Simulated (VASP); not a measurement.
# Be3Ga in VASP: further runs, part 2 of 2

VASP 6.6.1.

### 4 Relaxation of cell and atoms, PBE

This run uses another cell than the first one, of 10.57 Å³/atom, 1.096 times its volume.

Input file INCAR:

```
  ALGO = Fast
  EDIFF = 1E-7
  EDIFFG = -0.01
  ENCUT = 600
  GGA = PE
  IBRION = 2
  ISIF = 3
  ISMEAR = 0
  LASPH = True
  LCHARG = False
  LREAL = False
  LWAVE = False
  NELM = 60
  NSW = 100
  PREC = Accurate
  SIGMA = 0.1
```

Input file KPOINTS:

```
k-points
0
Gamma
  14 14 14
```

Input file POSCAR:

```
Be3Ga
1.0
    3.4832935094      0.0000000000      0.0000000000
    0.0000000000      3.4832935094      0.0000000000
    0.0000000000      0.0000000000      3.4832935094
Be Ga
3 1
Direct
    0.0000000000      0.5000000000      0.5000000000
    0.5000000000      0.0000000000      0.5000000000
    0.5000000000      0.5000000000      0.0000000000
    0.0000000000      0.0000000000      0.0000000000
```

Potentials or basis: VASP PAW PBE potentials, release 64 (Be, Ga_d).

Run with:

```
$ cat potpaw_PBE.64/Be/POTCAR potpaw_PBE.64/Ga_d/POTCAR > POTCAR
$ mpirun -np 1 vasp_std > vasp.out
```

OUTCAR:

```text
EDIFF = 1E-7
   EDIFFG = -0.01
   ENCUT = 600
   GGA = PE
   IBRION = 2
   ISIF = 3
   ISMEAR = 0
   LASPH = True
   LREAL = False
   NELM = 60
   NSW = 100
   PREC = Accurate

 ion  position               nearest neighbor table
   1  0.000  0.500  0.500-   4 2.46   4 2.46   4 2.46   4 2.46
   2  0.500  0.000  0.500-   4 2.46   4 2.46   4 2.46   4 2.46
   3  0.500  0.500  0.000-   4 2.46   4 2.46   4 2.46   4 2.46
   4  0.000  0.000  0.000-   1 2.46   2 2.46   3 2.46   1 2.46   2 2.46   1 2.46   3 2.46   1 2.46
                             2 2.46   3 2.46   2 2.46   3 2.46

  LATTYP: Found a simple cubic cell.
 ALAT       =     3.4832935094

  Lattice vectors:

 A1 = (   3.4832935094,   0.0000000000,   0.0000000000)
 A2 = (   0.0000000000,   3.4832935094,   0.0000000000)
 A3 = (   0.0000000000,   0.0000000000,   3.4832935094)

Analysis of symmetry for initial positions (statically):
=====================================================================
 Subroutine PRICEL returns:
 Original cell was already a primitive cell.

 Routine SETGRP: Setting up the symmetry group for a
[... 241 lines left out ...]
     10       8.1096      0.00000
     11       9.3968      0.00000
     12       9.3968      0.00000
     13      13.9394      0.00000
[... 354 lines left out ...]
  band No.  band energies     occupation
      1      -8.2728      2.00000
      2      -8.2626      2.00000
      3      -8.2377      2.00000
      4      -8.2152      2.00000
      5      -8.2080      2.00000
      6      -3.1884      2.00000
      7       0.2842      2.00000
      8       3.2460      2.00000
      9       6.2652      2.00000
     10       6.5674      2.00000
     11      10.0562      0.00000
     12      10.7900      0.00000
     13      12.2950      0.00000

 [... further k-points ...]

------------------------ aborting loop because EDIFF is reached ----------------------------------------

  FORCE on cell =-STRESS in cart. coord.  units (eV):
  Direction    XX          YY          ZZ          XY          YZ          ZX
  --------------------------------------------------------------------------------------
  -------------------------------------------------------------------------------------
  Total        0.0032243      0.0032243      0.0032243      0.0000000      0.0000000     -0.0000000
  in kB        0.1229838      0.1229838      0.1229838      0.0000000      0.0000000     -0.0000000
  external PRESSURE =       0.1229838 kB  Pullay stress =       0.0000000 kB

 VOLUME and BASIS-vectors are now :
 -----------------------------------------------------------------------------
  energy-cutoff  :      600.00
  volume of cell :       42.00
      direct lattice vectors                 reciprocal lattice vectors
     3.476147690  0.000000000 -0.000000000     0.287674774 -0.000000000  0.000000000
     0.000000000  3.476147690 -0.000000000    -0.000000000  0.287674774 -0.000000000
    -0.000000000  0.000000000  3.476147690     0.000000000  0.000000000  0.287674774

 POSITION                                       TOTAL-FORCE (eV/Angst)
 -----------------------------------------------------------------------------------
      0.00000      1.73807      1.73807        -0.000000      0.000000      0.000000
      1.73807      0.00000      1.73807        -0.000000     -0.000000      0.000000
      1.73807      1.73807     -0.00000         0.000000     -0.000000      0.000000
      0.00000      0.00000      0.00000        -0.000000      0.000000      0.000000
 -----------------------------------------------------------------------------------
    total drift:                               -0.000000     -0.000000     -0.000000

  FREE ENERGIE OF THE ION-ELECTRON SYSTEM (eV)
  ---------------------------------------------------
  free  energy   TOTEN  =       -13.0103864738 eV

  energy  without entropy=      -13.0037282405  energy(sigma->0) =      -13.00705736

 reached required accuracy - stopping structural energy minimisation
```

OSZICAR:

```text
N       E                     dE             d eps       ncg     rms          rms(c)
DAV:   1     0.717802294679E+02    0.71780E+02   -0.10053E+04  3192   0.213E+03
DAV:   2    -0.830711795966E+01   -0.80087E+02   -0.78053E+02  3330   0.352E+02
DAV:   3    -0.131637662664E+02   -0.48566E+01   -0.47845E+01  3930   0.754E+01
[... 16 lines left out ...]
RMM:   4    -0.130103859030E+02    0.15257E-03   -0.21590E-04  3647   0.207E-01    0.580E-03
RMM:   5    -0.130103858489E+02    0.54089E-07   -0.28123E-05  4001   0.577E-02    0.185E-03
RMM:   6    -0.130103868271E+02   -0.97822E-06   -0.56782E-06  3769   0.360E-02    0.170E-03
RMM:   7    -0.130103864294E+02    0.39772E-06   -0.21656E-06  3775   0.179E-02    0.208E-04
RMM:   8    -0.130103864738E+02   -0.44437E-07   -0.41325E-07  2473   0.699E-03
   2 F= -.13010386E+02 E0= -.13007057E+02  d E =-.535352E-03
```

It took 2.7 min on 1 thread of Oxide Virtual Turin-like, shared host; peak memory 0.19 GiB.

Results:

```yaml
Free_energy: -13.0104 eV
Relaxed_volume: 10.50 Å³/atom
Relaxed_cell: a = 3.476 Å, b = 3.476 Å, c = 3.476 Å, α = 90.00°, β = 90.00°, γ = 90.00°
Space_group_after_relaxing_to_0.05_Å: Pm-3m (No. 221)
Energy_gained_by_relaxing: 0.1 meV/atom
Ionic_steps: 2
Pressure_after_relaxing: 0.0 GPa
```

The path:
```csv
step,energy change (eV),largest force (eV/Å),pressure (GPa),volume (Å³)
1,0.0000,0.0000,-0.64,42.26
2,-0.0005,0.0000,0.01,42.00
```

Final structure:
```cif
data_structure
_symmetry_space_group_name_H-M 'P 1'
_symmetry_Int_Tables_number 1
_cell_length_a 3.4761
_cell_length_b 3.4761
_cell_length_c 3.4761
_cell_angle_alpha 90.000
_cell_angle_beta 90.000
_cell_angle_gamma 90.000
_cell_volume 42.00
loop_
_atom_site_label
_atom_site_type_symbol
_atom_site_fract_x
_atom_site_fract_y
_atom_site_fract_z
_atom_site_occupancy
Be1 Be 0.00000 0.50000 0.50000 1
Be2 Be 0.50000 0.00000 0.50000 1
Be3 Be 0.50000 0.50000 0.00000 1
Ga1 Ga 0.00000 0.00000 0.00000 1
```

### 5 Overview

| task | cell | k mesh | cutoff (eV) | pressure (GPa) | relaxed volume (Å³/atom) |
| --- | --- | --- | --- | --- | --- |
| relaxation of cell and atoms | relaxed from a = 3.390, b = 3.390, c = 3.355 Å, 4 atoms | 6 × 6 × 6 | 600 | 0.2 | 10.56 |
| single point | a = 3.475 Å, 4 atoms | 14 × 14 × 14 | 520 | 0.1 | - |
| relaxation of cell and atoms | relaxed from a = 3.483 Å, 4 atoms | 14 × 14 × 14 | 600 | 0.0 | 10.50 |

Alike in all rows: level PBE; potentials or basis VASP PAW PBE potentials, release 64 (Be, Ga_d); no spin polarisation; smearing gaussian 0.1 eV.

Total energies depend on the potentials used, so only differences within one code and one set of settings carry meaning.

A closer look at the VASP input:

There is a warning in the output of one of the VASP runs behind these results (Be3Ga, PBE, 6×6×6 mesh; its input isn't in this part, but step 5 uses its results):

```
Your highest band is occupied at some k-points! Unless you are
performing a calculation for an insulator or semiconductor, without
unoccupied bands, you have included TOO FEW BANDS!! Please increase
the parameter NBANDS in file INCAR to ensure that the highest band
is unoccupied at all k-points. It is always recommended to include
a few unoccupied bands to accelerate the convergence of
molecular-dynamics runs (even for insulators or semiconductors),
since the presence of unoccupied bands improves wavefunction
prediction and helps to suppress 'band-crossings'.
```

With 13 bands the highest one wasn't always empty. A run without an empty band can't tell whether further states should be occupied, and if they should, its results are off.

The run was repeated with this line in the INCAR, and nothing else changed:

```
NBANDS = 19
```

The warning no longer appears.

|  | first run | second run |
| --- | --- | --- |
| relaxed volume per atom (Å³) | 10.56 | 10.60 |

Here the values hardly move, which could only be known by checking.

Both runs used VASP 6.6.1, the later one in a build with local bug fixes. The second took 33 s on one core of an Intel Xeon 6975P-C, on a shared host.
